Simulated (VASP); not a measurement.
# MgO (Periclase) (Fm-3m) in VASP: notebook, part 2 of 2

VASP 6.6.1. The steps go on from the part before.

## Step 3: Relaxation of cell and atoms, LDA

This run uses another cell than the first one, of 9.37 Å³/atom, 1.016 times its volume.

File INCAR:

```
SYSTEM = MgO
PREC = Accurate ; ENCUT = 600
EDIFF = 1E-7 ; ISMEAR = 0
SIGMA = 0.01 ; LREAL = .False.
LASPH = .True. ; NELM = 120
ALGO = Normal ; ISIF = 3
LWAVE = .False. ; LCHARG = .False.
GGA = CA ; IBRION = 2
NSW = 80 ; EDIFFG = -0.01
GGA_COMPAT = .False. ; NELMIN = 4
```

File KPOINTS:

```
regular mesh
0
Gamma
  8 8 8
  0 0 0
```

File POSCAR:

```
MgO
1.0
    0.0000000000      2.1085000000      2.1085000000
    2.1085000000      0.0000000000      2.1085000000
    2.1085000000      2.1085000000      0.0000000000
Mg O
1 1
Direct
    0.0000000000      0.0000000000      0.0000000000
    0.5000000000      0.5000000000      0.5000000000
```

Potentials or basis: VASP PAW LDA potentials, release 64 (Mg_sv, O).

Launch:

```console
cat potpaw_LDA.64/Mg_sv/POTCAR potpaw_LDA.64/O/POTCAR > POTCAR
mpirun -np 1 vasp_std > vasp.out
```

OUTCAR:

```text
SYSTEM = MgO
   PREC = Accurate
   ENCUT = 600
   EDIFF = 1E-7
   ISMEAR = 0
   LREAL = .False.
   LASPH = .True.
   NELM = 120
   ISIF = 3
   GGA = CA
   IBRION = 2
   NSW = 80
   EDIFFG = -0.01
   NELMIN = 4

 ion  position               nearest neighbor table
   1  0.000  0.000  0.000-   2 2.11   2 2.11   2 2.11   2 2.11   2 2.11   2 2.11
   2  0.500  0.500  0.500-   1 2.11   1 2.11   1 2.11   1 2.11   1 2.11   1 2.11

  LATTYP: Found a face centered cubic cell.
 ALAT       =     4.2170000000

  Lattice vectors:

 A1 = (   0.0000000000,   2.1085000000,   2.1085000000)
 A2 = (   2.1085000000,   0.0000000000,   2.1085000000)
 A3 = (   2.1085000000,   2.1085000000,   0.0000000000)

Analysis of symmetry for initial positions (statically):
=====================================================================
 Subroutine PRICEL returns:
 Original cell was already a primitive cell.

 Routine SETGRP: Setting up the symmetry group for a
 face centered cubic supercell.

 Subroutine GETGRP returns: Found 48 space group operations
 (whereof 48 operations were pure point group operations)
 out of a pool of 48 trial point group operations.

The static configuration has the point symmetry O_h .

Analysis of symmetry for dynamics (positions and initial velocities):
=====================================================================
 Subroutine PRICEL returns:
 Original cell was already a primitive cell.

 Routine SETGRP: Setting up the symmetry group for a
 face centered cubic supercell.

 Subroutine GETGRP returns: Found 48 space group operations
 (whereof 48 operations were pure point group operations)
 out of a pool of 48 trial point group operations.

The dynamic configuration has the point symmetry O_h .

 Subroutine INISYM returns: Found 48 space group operations
 (whereof 48 operations are pure point group operations),
 and found     1 'primitive' translations

[... 125 lines left out ...]
 conjugate gradient relaxation of ions
 non-spin polarized calculation
 Gauss-broadening in eV      SIGMA  =   0.01
  energy-cutoff  :      600.00
  volume of cell :       18.75
 maximum number of plane-waves:       638
   NGX = 11   NGY = 11   NGZ = 11

--------------------------------------- Ionic step        1  -------------------------------------------

 number of electron      16.0000013 magnetization

 Free energy of the ion-electron system (eV)
  ---------------------------------------------------
  ext. energy  EPLUGINS =         0.00000000
  ---------------------------------------------------
  free energy    TOTEN  =       -13.23589977 eV

  energy without entropy =      -13.23589977  energy(sigma->0) =      -13.23589977

------------------------ aborting loop because EDIFF is reached ----------------------------------------

  FORCE on cell =-STRESS in cart. coord.  units (eV):
  Direction    XX          YY          ZZ          XY          YZ          ZX
  --------------------------------------------------------------------------------------
  -------------------------------------------------------------------------------------
  Total       -0.7376412     -0.7376412     -0.7376412      0.0000000      0.0000000     -0.0000000
  in kB      -63.0383664    -63.0383664    -63.0383664      0.0000000      0.0000000     -0.0000000
  external PRESSURE =     -63.0383664 kB  Pullay stress =       0.0000000 kB
[... 59 lines left out ...]
--------------------------------------- Ionic step        3  -------------------------------------------

 number of electron      15.9999983 magnetization

 Free energy of the ion-electron system (eV)
  ---------------------------------------------------
  ext. energy  EPLUGINS =         0.00000000
  ---------------------------------------------------
  free energy    TOTEN  =       -13.25058152 eV

  energy without entropy =      -13.25058152  energy(sigma->0) =      -13.25058152

 E-fermi :   3.1084     XC(G=0): -12.1213

 val. band max:        2.8528036917   @ k =   0.0000   0.0000   0.0000
 cond. band min:       7.8919062642   @ k =   0.0000   0.0000   0.0000
 fundamental gap:      5.0391025725
 Fermi energy:         3.1084288104

 k-point     1 :       0.0000    0.0000    0.0000
  band No.  band energies     occupation
      1     -68.3676      2.00000
      2     -35.8298      2.00000
      3     -35.8298      2.00000
      4     -35.8298      2.00000
      5     -14.3245      2.00000
      6       2.8528      2.00000
      7       2.8528      2.00000
      8       2.8528      2.00000
      9       7.8919      0.00000
     10      18.5727      0.00000
     11      18.5727      0.00000
     12      18.5727      0.00000
[... 331 lines left out ...]
 k-point    24 :      -0.3750    0.2500    0.1250
  band No.  band energies     occupation
      1     -68.3541      2.00000
      2     -35.9189      2.00000
      3     -35.8665      2.00000
      4     -35.8493      2.00000
      5     -12.6950      2.00000
      6      -1.3505      2.00000
      7       0.8062      2.00000
      8       1.7965      2.00000
      9      12.6071      0.00000
     10      15.1981      0.00000
     11      16.4802      0.00000
     12      19.8847      0.00000

 [... further k-points ...]
[... 5 lines left out ...]
  --------------------------------------------------------------------------------------
  -------------------------------------------------------------------------------------
  Total       -0.0006682     -0.0006682     -0.0006682      0.0000000      0.0000000      0.0000000
  in kB       -0.0594110     -0.0594110     -0.0594110      0.0000000      0.0000000      0.0000000
  external PRESSURE =      -0.0594110 kB  Pullay stress =       0.0000000 kB
[... 17 lines left out ...]
  FREE ENERGIE OF THE ION-ELECTRON SYSTEM (eV)
  ---------------------------------------------------
  free  energy   TOTEN  =       -13.2505815168 eV

  energy  without entropy=      -13.2505815168  energy(sigma->0) =      -13.25058152

 reached required accuracy - stopping structural energy minimisation
```

OSZICAR:

```text
N       E                     dE             d eps       ncg     rms          rms(c)
DAV:   1     0.128798873411E+03    0.12880E+03   -0.11644E+04   696   0.174E+03
[... 26 lines left out ...]
DAV:   2    -0.132546509698E+02    0.26027E-01   -0.47289E-02   700   0.353E+00    0.659E-01
DAV:   3    -0.132505607218E+02    0.40902E-02   -0.11870E-02   812   0.150E+00    0.107E-01
DAV:   4    -0.132504867930E+02    0.73929E-04   -0.87440E-04   964   0.254E-01    0.285E-02
DAV:   5    -0.132505686402E+02   -0.81847E-04   -0.22608E-04   952   0.201E-01    0.182E-02
DAV:   6    -0.132505825592E+02   -0.13919E-04   -0.16005E-05  1004   0.463E-02    0.292E-03
DAV:   7    -0.132505815368E+02    0.10224E-05   -0.15862E-06   788   0.246E-02    0.431E-04
DAV:   8    -0.132505815168E+02    0.20040E-07   -0.18755E-08   444   0.267E-03
   3 F= -.13250582E+02 E0= -.13250582E+02  d E =-.146817E-01
```

Run time: 20 s. Hardware: 1 thread of Intel Xeon Platinum 8259CL at 2.50GHz (Skylake/Cascade Lake), shared host; peak memory 0.13 GiB.

What came out:

```
Free energy                            : -13.2506 eV
Relaxed volume                         : 9.01 Å³/atom
Relaxed cell                           : a = 2.943 Å, b = 2.943 Å, c = 2.943 Å, α = 60.00°, β = 60.00°, γ = 60.00°
Space group after relaxing (to 0.05 Å) : Fm-3m (No. 225)
Energy gained by relaxing              : 7.3 meV/atom
Ionic steps                            : 3
Pressure after relaxing                : 0.0 GPa
Band gap on the k mesh                 : 5.04 eV, direct
```

The path:
```csv
step,energy change (eV),largest force (eV/Å),pressure (GPa),volume (Å³)
1,0.0000,0.0000,-6.30,18.75
2,-0.0127,0.0000,2.49,17.76
3,-0.0147,0.0000,-0.01,18.02
```

Final structure:
```
Mg O
1.0
     0.00000    2.08087    2.08087
     2.08087    0.00000    2.08087
     2.08087    2.08087    0.00000
Mg O
1 1
Direct
  0.00000 0.00000 0.00000
  0.50000 0.50000 0.50000
```

Levels at points of the mesh, in eV from the valence-band top:
| k point | band 4 | band 5 | band 6 | band 7 | band 8 | band 9 | band 10 | band 11 | band 12 |
| --- | --- | --- | --- | --- | --- | --- | --- | --- | --- |
| (0.00, 0.00, 0.00) | -38.68 | -17.18 | 0.00 | 0.00 | 0.00 | 5.04 | 15.72 | 15.72 | 15.72 |
| (0.50, 0.00, 0.00) | -38.69 | -15.70 | -4.85 | -0.71 | -0.71 | 7.96 | 12.83 | 16.37 | 16.37 |
| (0.50, 0.50, 0.00) | -38.72 | -15.46 | -4.27 | -1.42 | -1.42 | 8.92 | 10.15 | 13.27 | 19.19 |

Caveat: the cutoff is under 1.25 times the usual one of these potentials, so pressure, stress and relaxed cells hold a basis-set (Pulay) error. As with any semilocal functional, this LDA gap is likely too small.

## Step 4: How close it comes

Step 2. Against the measured gap of MgO, 7.83 eV (quoted in “Electronic structure of alkaline earth and post-transition metal oxides”, 2009, arxiv:0908.1581), the calculated 5.74 eV is off by -2.09 eV. The value is that of r2SCAN+rVV10, without temperature or zero-point motion.

A second look at the settings:

A setting needs another look in one of the VASP runs behind these results (MgO, LDA, 8×8×8 mesh, Mg_sv). ENCUT = 600 eV leaves little margin over the default cutoff (ENMAX) of the Mg_sv potential. An incomplete basis shows most in the stress, where it acts as a false pressure (Pulay stress), and so also in a relaxed cell. The usual choice for stresses is about 1.3 times the largest ENMAX.

So the calculation was run again with this line in the INCAR, all else as before:

```
ENCUT = 650
```

|  | first run | second run |
| --- | --- | --- |
| relaxed volume per atom (Å³) | 9.01 | 8.99 |
| relaxed length of the first cell vector (Å) | 2.943 | 2.941 |
| gap on the k mesh (eV) | 5.04 | 5.06 |

Here the values hardly move, which could only be known by checking.

Both runs used VASP 6.6.1, the later one in a build with local bug fixes that don't change this comparison. The second took 16 s on one core of an Intel Xeon Platinum 8375C, on a shared host.
